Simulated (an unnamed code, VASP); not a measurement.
# Cross-check of C between VASP and the unnamed code

One calculation is typed for both programs; each brings its own data sets. How far apart do they land? The cell is taken from a series of runs on this material, whose earlier steps may have relaxed, scaled, displaced or heated it; both programs get it as it stands.

Method: plane waves, with VASP 6.6.1 beside it; PBEsol, in the unnamed code.

**1. Starting point**

The cell holds 2 atoms: 2 C. Cell: a = 2.385 Å, b = 2.385 Å, c = 23.800 Å, α = 90.0°, β = 90.0°, γ = 120.0°. Vacuum lies along c.

Coordinates:

```cif
data_structure
_symmetry_space_group_name_H-M 'P 1'
_symmetry_Int_Tables_number 1
_cell_length_a 2.3849
_cell_length_b 2.3849
_cell_length_c 23.8000
_cell_angle_alpha 90.000
_cell_angle_beta 90.000
_cell_angle_gamma 120.000
_cell_volume 117.23
loop_
_atom_site_label
_atom_site_type_symbol
_atom_site_fract_x
_atom_site_fract_y
_atom_site_fract_z
_atom_site_occupancy
C1 C 0.33333 0.66667 0.42017 1
C2 C 0.66667 0.33333 0.42017 1
```

**2. The unnamed code: zone-centre phonons, PBEsol, pair 1**

The unnamed code runs on its PAW soft_1 files.

Second derivatives magnify differences that forces hide, and they need a tight electronic threshold.

input.yaml reads:

```yaml
crystal:
  lattice:
    - [2.3848894941, 0.0, 0.0]
    - [-1.192444747, 2.0653748871, 0.0]
    - [0.0, 0.0, 23.8]
  atoms:
    - { symbol: C, position: [0.3333333333, 0.6666666667, 0.4201680672] }
    - { symbol: C, position: [0.6666666667, 0.3333333333, 0.4201680672] }
  periodic: [true, true, false]
kpoints:
  mp_grid: { grid: [24, 24, 1] }
hamiltonian:
  xc: pbesol
  pseudopotentials: { kind: paw, paw: { folder: soft_1 }, xc_functional: pbe }
scf:
  occupations: { method: methfessel_paxton, width: 0.2 }
output:
  eigenvalues: true
phonons:
  method: dfpt
```

On the command line:

```console
dft run input.yaml --threads 4 --pin off --max-ram 16384MiB --backend cpu --events-out ev --progress --plain --runs-dir out
```

Numbers of over 12 decimals in the logs are rounded to 6 here.

The program printed:

```text
Warning: crystal.symmetry: narrowed to the stabiliser of the run's FFT grids — unitary ops 24 → 12. A phonons.method: dfpt run fills in the rows of the dynamical matrix that it does not solve by its symmetry operations, which is exact only for operations that map its FFT grids onto themselves: filled in by any other, the frequencies could depend on the order in which like atoms are typed, or, by more than the grids' own error, on where the crystal sits among the grids' points. Excluded: 12 operations. The run can therefore solve more perturbations, solve them on more k-points, or both, and cost more. [rest of the remark cut]
Engine: dft, aarch64-unknown-linux-gnu
Pseudopotentials: kind: paw
Pseudopotential: C, paw, valence charge 4, recommended cutoff 420 eV (normal), soft_1/C.paw
Functional definition: PBEsol
  exchange = pbesol_x
  correlation = pbesol_c
Crystal: 2 atoms, lattice volume = 117.231 Å³
Basis set: ecut = 420 eV, 2191 PW (Γ), exchange–correlation on 32×32×320 points (8 copies of the dense FFT grid, shifted against one another)
Bands: 8, of which v1, the nominal top of the filled ones, is band 4 counted from 1 (3 counted from 0)
Symmetry: 24 space group operations
k-points: 157 of 576 (irreducible under 2 space group operations, time reversal used)
Non-local potential: C, projectors of the file, l = 0: 2, l = 1: 2, l = 2: 1
PAW form: soft (Blöchl's): semilocal exchange-correlation on the pseudo side does not see the compensation charge
PAW frozen core: C, regenerated for the run's functional, and the local potential with it (the file was generated under x = pbe(κ = 0.804, μ = 0.219515), c = pbe(β = 0.066725))
PAW one-centre angular grid: C, 110 points (default); XC on 64 Gauss nodes
Initial density: superposition of atomic densities (neutral atoms: chi_scale 0, normalization atom)
Initial wavefunctions: pseudopotential atomic-orbital guess
Functional: x = pbesol(κ = 0.804, μ = 0.123457), c = pbesol(β = 0.046)
SCF iter   1: F=—  HF=-494.764682 eV  |F-HF|=—  |Δ(HF+E_count)|=         —  Δρ=5.56e-2  dr2=3.33e0  ethr=3.10e-3  ⟨swp⟩=8.7  Hψ=13473  notcnv=0
preconditioner: auto → LDOS  [metal: Δε(μ)=0.000 eV  Ē_g=19.698 eV  σ=0.200 eV  W_gap=0.00  n_scr=12 (ndim 8)  ℏωp=9.7 eV  f_vac=0.800  D(μ)=0.06/eV (n_scr^D=2)  β→1.0]
SCF iter   2: F=—  HF=-493.542045 eV  |F-HF|=—  |Δ(HF+E_count)|=    1.22e0  S|Δr|=    0.00e0  Δρ=2.18e-2  dr2=6.42e-1  ethr=3.10e-3  ⟨swp⟩=4.1  Hψ=5252  notcnv=0
SCF iter   3: F=—  HF=-493.244444 eV  |F-HF|=—  |Δ(HF+E_count)|=   2.98e-1  S|Δr|=    0.00e0  Δρ=1.16e-3  dr2=1.63e-3  ethr=3.10e-3  ⟨swp⟩=3.4  Hψ=4373  notcnv=0
SCF iter   4: F=—  HF=-493.243334 eV  |F-HF|=—  |Δ(HF+E_count)|=   1.11e-3  S|Δr|=    0.00e0  Δρ=1.20e-4  dr2=6.25e-6  ethr=2.04e-5  ⟨swp⟩=3.4  Hψ=3042  notcnv=0
SCF iter   5: F=—  HF=-493.243340 eV  |F-HF|=—  |Δ(HF+E_count)|=   5.94e-6  S|Δr|=    0.00e0  Δρ=1.79e-5  dr2=4.85e-7  ethr=7.81e-8  ⟨swp⟩=3.1  Hψ=2229  notcnv=0
SCF iter   6: F=—  HF=-493.243340 eV  |F-HF|=—  |Δ(HF+E_count)|=   3.50e-7  S|Δr|=    0.00e0  Δρ=2.17e-6  dr2=6.75e-9  ethr=6.06e-9  ⟨swp⟩=2.5  Hψ=2050  notcnv=0
SCF iter   7: F=—  HF=-493.243340 eV  |F-HF|=—  |Δ(HF+E_count)|=   2.49e-9  S|Δr|=    0.00e0  Δρ=6.40e-7  dr2=4.28e-10  ethr=8.43e-11  ⟨swp⟩=3.3  Hψ=2328  notcnv=0
SCF iter   8: F=-493.243340 eV  HF=-493.243340 eV  |F-HF|=2.61e-12  |Δ(HF+E_count)|=  1.46e-10  S|Δr|=    0.00e0  Δρ=4.85e-8  dr2=4.42e-12  ethr=1.00e-12  ⟨swp⟩=12.1  Hψ=14649  notcnv=0
SCF 1 converged in 8 iterations: F = -493.243340 eV  dr2 = 4.42e-12
  greatest PAW one-centre occupation: 0.693 electrons in one spin orbital (limit 2), on the C atom at site 1 (counted from 0), in its partial waves of l = 0
DFPT response loops at Γ: preconditioner auto → none (partly filled bands, converged f_vac=0.824); β = 0.50; Broyden in place of MSR1
SCF converged after 8 iterations
Stability not checked: this state was not tested for a lower state beside it, because cold or Methfessel-Paxton smearing, or corrected tetrahedra, fill the levels in a way that the test cannot read (fill_not_monotonic; see scf.lower_state_search)
Free energy (F): -493.243340 eV
Harris-Foulkes:  -493.243340 eV  (|F-HF|=2.61e-12)
Internal energy: -493.242949 eV  (E = F + TS)
E sigma→0 (E₀):  -493.243242 eV
Entropy (-TS):   -0.000392 eV (-0.196 meV/atom)
Fermi energy:    -4.033661 eV
Step filling:    the computed levels leave a gap of 0.0000 eV = 0.0 smearing widths at the electron count; against every level under it full and every level over it empty, smearing changes F+E_penalty+E_count by -0.392 meV and its σ→0 estimate by -0.294 meV
--- Per-component energies (eV) ---
  E_band       = -108.372158
  E_kinetic    = 182.518980
  E_local      = -6549.861631  (includes V_loc(G=0)·N_el)
  E_nonlocal   = 48.207703
  E_hartree    = 3172.153964
  E_xc         = -94.510582
  E_vxc        = -116.890870  (∫ρ·V_xc dr)
  E_paw        = -193.053268  (= ΣΔE_a)
  E_vpaw       = -16.654209  (= ΣTr[D̂ρ^β])
  E_aug_tail   = 0.000031  (compensation charges beyond the density's cutoff)
  E_ewald      = 2941.259654
  E_core_change = 0.042201  (= ΣΔE_core)
  E_smearing   = -0.000392  (= −TS)
  E_closure    = 0.000000  (closes the sum)
  Σ components = -493.243340   (vs F -493.243340, Δ=0.00e0)
--- Band table (eV; the first three rows and the last of 157) ---
  k-point 0: bands = ["-24.3355", "-12.3868", "-6.9814", "-6.9814", "-0.9454 (-0.9456°)", "-0.1534 (-0.1728°)", "0.4894", "0.7652"]
  k-point 1: bands = ["-24.2921", "-12.3334", "-7.1574", "-7.0816", "-0.8861 (-0.8864°)", "-0.0929 (-0.1122°)", "0.5503", "0.8260"]
  k-point 2: bands = ["-24.1619", "-12.1734", "-7.6597", "-7.3609", "-0.7082 (-0.7085°)", "0.0886 (0.0696°)", "0.7328", "1.0081"]
  k-point 156: bands = ["-19.7779", "-14.7394", "-13.5204", "-7.0460", "-0.9606", "5.4172 (5.4171°)", "6.1227", "7.0577"]
  ° read free of the cell's end (the report's vacuum.weakly_bound_levels)
--- Phonons (Γ-DFPT): 2 representative perturbations + reference, on 157 of 576 k-points (Σ response iterations 8) ---
  ASR residual: 5.588e-5 → 0.000e0 eV/Å²; symmetrization residual: 3.803e-7 eV/Å²
  The last average, over the group as it would stand without the narrowing to the FFT grids, took up to 4.263e-14 eV/Å² of the zone centre's force constants
  ASR residual per site (eV/Å²): 5.59e-5 5.59e-5
  Γ frequencies (cm⁻¹): 0.00 0.00 0.00 862.91 1737.83 1737.83
  non-analytic LO–TO correction: not included (Born effective charges unavailable; polar crystals: no LO–TO splitting at Γ)
```

Wall time 12 s (4 threads of Arm Neoverse V1, shared host); peak memory 0.67 GiB.

The column dr2 measures how far the density is from self-consistency, as an energy; F and HF (Harris–Foulkes) agree once it is small.

**3. VASP: zone-centre phonons, PBEsol, pair 1**

The same cell, functional, mesh and smearing now go to VASP, with its own data sets.

Lines of VASP's logs that name or quote its potential files are left out.

INCAR reads:

```
SYSTEM = C
PREC = Accurate
ENCUT = 600
EDIFF = 1E-08
NELM = 120
ISMEAR = 1
SIGMA = 0.2
LREAL = .FALSE.
ALGO = Normal
GGA = PS
NBANDS = 10
LORBIT = 11
LWAVE = .FALSE.
LCHARG = .FALSE.
ISIF = 2
LDIPOL = .TRUE.
IDIPOL = 3
DIPOL = 0.5 0.5 0.42
LVHAR = .TRUE.
IBRION = 8
LASPH = .TRUE.
GGA_COMPAT = .FALSE.
NELMDL = -8
KPAR = 2
```

POSCAR reads:

```
C
1.0
    2.3848894941      0.0000000000      0.0000000000
   -1.1924447470      2.0653748871      0.0000000000
    0.0000000000      0.0000000000     23.8000000000
C
2
Direct
    0.3333333333      0.6666666667      0.4201680672
    0.6666666667      0.3333333333      0.4201680672
```

KPOINTS reads:

```
Automatic mesh
0
Gamma
24 24 1
0 0 0
```

PAW data sets: C (PBE family, release 64).

On the command line:

```console
mpirun -np 2 vasp_std
```

The program printed:

```text
[banner, memory and clock lines left out]
running    2 mpi-ranks, on    1 nodes
 distrk:  each k-point on    1 cores,    2 groups
 distr:  one band on    1 cores,    1 groups

 POSCAR found type information on POSCAR C
 POSCAR found :  1 types and       2 ions
|                                                                             |
|               ----> ADVICE to this user running VASP <----                  |
|                                                                             |
|     You enforced a specific xc type in the INCAR file but a different       |
|     [... a line on the potential file left out ...]
|     I HOPE YOU KNOW WHAT YOU ARE DOING!                                     |
|                                                                             |

 LDA part: xc-table for (Slater+PW92), standard interpolation
 POSCAR, INCAR and KPOINTS ok, starting setup
 FFT: planning ... GRIDC
 FFT: planning ... GRID_SOFT
 FFT: planning ... GRID
 WAVECAR not read
 entering main loop
       N       E                     dE             d eps       ncg     rms          rms(c)
DAV:   1     0.660143765097E+02    0.66014E+02   -0.35531E+03  1236   0.648E+02
DAV:   2    -0.149824015652E+02   -0.80997E+02   -0.67091E+02  1836   0.124E+02
DAV:   3    -0.207925699889E+02   -0.58102E+01   -0.58022E+01  1742   0.475E+01
DAV:   4    -0.208356333363E+02   -0.43063E-01   -0.43056E-01  1976   0.458E+00
DAV:   5    -0.208357684961E+02   -0.13516E-03   -0.13515E-03  1724   0.215E-01
DAV:   6    -0.208357695097E+02   -0.10136E-05   -0.10134E-05  1944   0.173E-02
DAV:   7    -0.208357695173E+02   -0.76066E-08   -0.72451E-08  1834   0.106E-03
DAV:   8    -0.208357695177E+02   -0.42110E-09   -0.82164E-10  2010   0.949E-05    0.719E+00
DAV:   9    -0.196142734296E+02    0.12215E+01   -0.11313E+00  1536   0.640E+00    0.419E+00
DAV:  10    -0.191534756501E+02    0.46080E+00   -0.14738E+00  1678   0.722E+00    0.107E+00
DAV:  11    -0.191473029144E+02    0.61727E-02   -0.28584E-02  1650   0.114E+00    0.127E-01
DAV:  12    -0.191461772848E+02    0.11256E-02   -0.72612E-04  1760   0.160E-01    0.940E-02
DAV:  13    -0.191428759040E+02    0.33014E-02   -0.60593E-03  1520   0.321E-01    0.831E-02
DAV:  14    -0.191434016114E+02   -0.52571E-03   -0.96567E-05  1656   0.632E-02    0.562E-02
[...]
DAV:  18    -0.191450342572E+02   -0.17533E-03   -0.12724E-05  1438   0.120E-02    0.401E-03
DAV:  19    -0.191450487179E+02   -0.14461E-04   -0.62300E-07  1556   0.414E-03    0.315E-03
DAV:  20    -0.191450640266E+02   -0.15309E-04   -0.28317E-07  1388   0.233E-03    0.659E-04
DAV:  21    -0.191450656394E+02   -0.16127E-05   -0.96634E-09  1484   0.414E-04    0.293E-04
DAV:  22    -0.191450666076E+02   -0.96826E-06   -0.11429E-08  1382   0.381E-04    0.329E-05
DAV:  23    -0.191450666927E+02   -0.85095E-07   -0.46168E-10  1524   0.978E-05    0.250E-05
DAV:  24    -0.191450667111E+02   -0.18410E-07   -0.13467E-10  1340   0.582E-05    0.890E-06
DAV:  25    -0.191450667145E+02   -0.34096E-08   -0.73980E-12  1348   0.241E-05
   1 F= -.19145067E+02 E0= -.19144936E+02  d E =-.391681E-03
 Linear response reoptimize wavefunctions to high precision
DAV:   1    -0.191450667150E+02   -0.47908E-09    0.13222E-12  1356   0.115E-05
DAV:   2    -0.191450667150E+02   -0.90949E-12    0.24559E-12  2050   0.463E-07
 Linear response DOF=           2
 Linear response progress:
  Degree of freedom:   1/  2
       N       E                     dE             d eps       ncg     rms          rms(c)
RMM:   1    -0.132206921948E+00   -0.13221E+00   -0.83019E-03 12679   0.228E+00
RMM:   2    -0.120750150099E+00    0.11457E-01   -0.41203E-03 11142   0.474E-01    0.266E-01
RMM:   3    -0.120647693542E+00    0.10246E-03   -0.89884E-04  8547   0.220E-01    0.143E-01
RMM:   4    -0.121856553270E+00   -0.12089E-02   -0.10276E-03  8487   0.222E-01    0.151E-02
RMM:   5    -0.121770159524E+00    0.86394E-04   -0.31545E-05  9279   0.362E-02    0.246E-03
RMM:   6    -0.121784419440E+00   -0.14260E-04   -0.21988E-06  9781   0.616E-03    0.848E-04
RMM:   7    -0.121774296475E+00    0.10123E-04   -0.17384E-06 10404   0.203E-03    0.231E-04
RMM:   8    -0.121776041088E+00   -0.17446E-05   -0.32120E-06 11408   0.597E-04    0.450E-05
RMM:   9    -0.121775689790E+00    0.35130E-06   -0.66271E-07 12156   0.198E-04    0.714E-06
RMM:  10    -0.121775798369E+00   -0.10858E-06   -0.20276E-08 12492   0.675E-05    0.743E-06
RMM:  11    -0.121775747150E+00    0.51219E-07    0.95001E-09 12659   0.397E-05    0.204E-06
RMM:  12    -0.121775745384E+00    0.17661E-08   -0.34232E-08 12315   0.281E-05    0.605E-07
 first order change of Fermi-energy   0.20868E-06
 force on displaced ion       1 direction 1 : -66.748  -0.000   0.000
 Linear response progress:
  Degree of freedom:   2/  2
       N       E                     dE             d eps       ncg     rms          rms(c)
RMM:   1    -0.145083506672E+00   -0.14508E+00    0.18998E-02  2794   0.178E+00
RMM:   2    -0.144823760438E+00    0.25975E-03   -0.16061E-03  2360   0.268E-01    0.191E-01
RMM:   3    -0.144567281291E+00    0.25648E-03   -0.12981E-04  2036   0.860E-02    0.109E-01
[... 10 lines left out ...]
RMM:  14    -0.145110158096E+00    0.13852E-06    0.24136E-08  2676   0.108E-04    0.694E-06
RMM:  15    -0.145110275299E+00   -0.11720E-06    0.51656E-08  2684   0.859E-05    0.314E-06
RMM:  16    -0.145110702617E+00   -0.42732E-06    0.27975E-08  2640   0.500E-05    0.205E-06
RMM:  17    -0.145111064085E+00   -0.36147E-06    0.36851E-08  2665   0.429E-05    0.142E-06
RMM:  18    -0.145111227693E+00   -0.16361E-06    0.28806E-08  2539   0.427E-05    0.274E-07
RMM:  19    -0.145111251324E+00   -0.23630E-07    0.21658E-08  2585   0.262E-05    0.130E-07
RMM:  20    -0.145111260411E+00   -0.90873E-08    0.26206E-08  2522   0.257E-05    0.805E-08
 first order change of Fermi-energy   0.12032E+00
 force on displaced ion       1 direction 3 :   0.000  -0.000 -16.364
 Linear response finished
```

Hardware: 2 MPI ranks of AMD EPYC 9R45 (Zen 5), shared host.

From OUTCAR (step 3):

```text
ion  position               nearest neighbor table
   1  0.333  0.667  0.420-   2 1.38   2 1.38   2 1.38
   2  0.667  0.333  0.420-   1 1.38   1 1.38   1 1.38

  LATTYP: Found a hexagonal cell.
 ALAT       =     2.3848894941
 C/A-ratio  =     9.9794980266

 Subroutine GETGRP returns: Found 24 space group operations
 (whereof 12 operations were pure point group operations)

The static configuration has the point symmetry C_6v.
 The point group associated with its full space group is D_6h.

 Found     61 irreducible k-points:

   k-points           NKPTS =     61   k-points in BZ     NKDIM =     61   number of bands    NBANDS=     10

   dimension x,y,z NGX =    20 NGY =   20 NGZ =  192
   dimension x,y,z NGXF=    40 NGYF=   40 NGZF=  384

   ENCUT  =  600.0 eV  44.10 Ry    6.64 a.u.   4.76  4.76 47.53*2*pi/ulx,y,z

   NELECT =       8.0000    total number of electrons

 k-points in reciprocal lattice and weights: Automatic mesh
   0.00000000  0.00000000  0.00000000       0.002
   0.04166667 -0.00000000  0.00000000       0.010
   0.08333333 -0.00000000  0.00000000       0.010
   0.12500000 -0.00000000  0.00000000       0.010
   0.16666667 -0.00000000  0.00000000       0.010
   0.20833333 -0.00000000  0.00000000       0.010
   0.25000000 -0.00000000  0.00000000       0.010
   0.29166667 -0.00000000  0.00000000       0.010
   0.33333333 -0.00000000  0.00000000       0.010
[...]
0.33333333  0.29166667  0.00000000       0.021
   0.33333333  0.33333333  0.00000000       0.003

 dipolmoment           0.000000      0.000000      0.000000 electrons x Angstroem

 average (electrostatic) potential at core
       1 -58.0812       2 -58.0812

  Total        4.5928457      4.5928457     -0.0385949      0.0000000     -0.0000000      0.0000000
  in kB       62.7694510     62.7694510     -0.5274680      0.0000000     -0.0000000      0.0000000
  external PRESSURE =      41.6704780 kB  Pullay stress =       0.0000000 kB

  energy-cutoff  :      600.00
  volume of cell :      117.23
      direct lattice vectors                 reciprocal lattice vectors
     2.384889494  0.000000000  0.000000000     0.419306640  0.242086801  0.000000000
    -1.192444747  2.065374887  0.000000000     0.000000000  0.484173603  0.000000000
     0.000000000  0.000000000 23.800000000     0.000000000  0.000000000  0.042016807

 POSITION                                       TOTAL-FORCE (eV/Angst)
 -----------------------------------------------------------------------------------
     -0.00000      1.37692     10.00000        -0.000000      0.000000      0.000000
      1.19244      0.68846     10.00000         0.000000     -0.000000     -0.000000
 -----------------------------------------------------------------------------------
    total drift:                                0.000000      0.000000      0.000006

 Eigenvectors and eigenvalues of the dynamical matrix
 ----------------------------------------------------

   1 f  =   52.118959 THz   327.473076 2PiTHz 1738.501335 cm-1   215.546597 meV
             X         Y         Z           dx          dy          dz
     -0.000000  1.376917 10.000000     0.543440    0.452408   -0.000000
      1.192445  0.688458 10.000000    -0.543440   -0.452408    0.000000

   2 f  =   52.118959 THz   327.473076 2PiTHz 1738.501335 cm-1   215.546597 meV
             X         Y         Z           dx          dy          dz
     -0.000000  1.376917 10.000000     0.452408   -0.543440    0.000000
      1.192445  0.688458 10.000000    -0.452408    0.543440   -0.000000

   3 f  =   25.806235 THz   162.145357 2PiTHz  860.803343 cm-1   106.725964 meV
             X         Y         Z           dx          dy          dz
     -0.000000  1.376917 10.000000    -0.000000   -0.000000   -0.707107
      1.192445  0.688458 10.000000     0.000000   -0.000000    0.707107

   4 f/i=    0.000000 THz     0.000003 2PiTHz    0.000013 cm-1     0.000002 meV
             X         Y         Z           dx          dy          dz
     -0.000000  1.376917 10.000000    -0.000004   -0.672409   -0.218782
      1.192445  0.688458 10.000000    -0.000004   -0.672409   -0.218782

   5 f/i=    0.000001 THz     0.000004 2PiTHz    0.000020 cm-1     0.000002 meV
             X         Y         Z           dx          dy          dz
     -0.000000  1.376917 10.000000     0.000004    0.218782   -0.672409
      1.192445  0.688458 10.000000     0.000004    0.218782   -0.672409

   6 f/i=    0.000001 THz     0.000004 2PiTHz    0.000022 cm-1     0.000003 meV
             X         Y         Z           dx          dy          dz
     -0.000000  1.376917 10.000000     0.707107   -0.000005    0.000003
      1.192445  0.688458 10.000000     0.707107   -0.000005    0.000003

 ELASTIC MODULI CONTR FROM IONIC RELAXATION (kBar)
 Direction    XX          YY          ZZ          XY          YZ          ZX
 --------------------------------------------------------------------------------
 XX         -75.3019     75.3019      0.0000     -0.0000     -0.0000      0.0000
 YY          75.3019    -75.3019     -0.0000     -0.0000     -0.0000      0.0000
 ZZ           0.0000     -0.0000     -0.0000      0.0000      0.0000     -0.0000
 XY          -0.0000     -0.0000      0.0000    -75.3019     -0.0000      0.0000
 YZ          -0.0000     -0.0000      0.0000     -0.0000     -0.0000      0.0000
 ZX           0.0000      0.0000     -0.0000      0.0000      0.0000     -0.0000
 --------------------------------------------------------------------------------

 vacuum level on the upper side and lower side of the slab         1.311         1.311
```

Energies printed during the response cycles are not total energies of the cell. The PAW data sets were made with PBE, which is usual practice but a small mismatch for other functionals.

**Rerun: the dipole correction in a response run**

The input of VASP's phonon run in step 3 combines linear response (IBRION = 8) with the dipole correction (LDIPOL). VASP doesn't warn of that, but in this version the combination can spoil the modes that move atoms along the normal.

The rerun leaves the dipole correction out. Changes to INCAR:

```diff
-LDIPOL = .TRUE.
-IDIPOL = 3
-DIPOL = 0.5 0.5 0.42
-LVHAR = .TRUE.
```

Before and after:

| run | LDIPOL |
| --- | --- |
| first run | on |
| rerun | off |
| finite displacements | on |

The modes in cm⁻¹, with imaginary ones negative and each column sorted, so that a row need not be the same vibration throughout:

| no. | first run | rerun | finite displacements | unnamed code, unchanged |
| --- | --- | --- | --- | --- |
| 1 | 0.0 | 0.0 | 0.0 | 0.0 |
| 2 | 0.0 | 0.0 | 0.0 | 0.0 |
| 3 | 0.0 | 0.0 | 0.0 | 0.0 |
| 4 | 860.8 | 860.8 | 860.9 | 862.9 |
| 5 | 1738.5 | 1738.5 | 1743.3 | 1737.8 |
| 6 | 1738.5 | 1738.5 | 1743.3 | 1737.8 |

Finite displacements (IBRION = 6) are an independent check, and do work with the dipole correction. Row by row, the rerun and that check differ by at most 4.8 cm⁻¹. The first run was on 2 MPI ranks of AMD EPYC 9R45 (Zen 5), shared host. The new runs used another build of VASP 6.6.1, on 2 MPI ranks of AMD EPYC (Zen 4) in a virtual machine, shared host.

Row by row, the first run and the rerun differ by at most 0.1 cm⁻¹. Row by row, the rerun and the unnamed code differ by at most 2.1 cm⁻¹. The other numbers above are still those of the first settings.

[end of part 1 of 2]

[Lines on the potential files, build, host, timing and source positions are cut from VASP's logs without a mark.]

[Logs are printed without paths, hosts, clocks, repeated set-up lines and the standing remarks that a program may print on its own settings, such as how far it seeks lower states.]

[Hosts, paths, dates, database ids (printed as entryN), source tags and the programs' standing remarks are cut or masked in the printed files.]

[VASP runs that did not converge can be left out without a line of their own.]
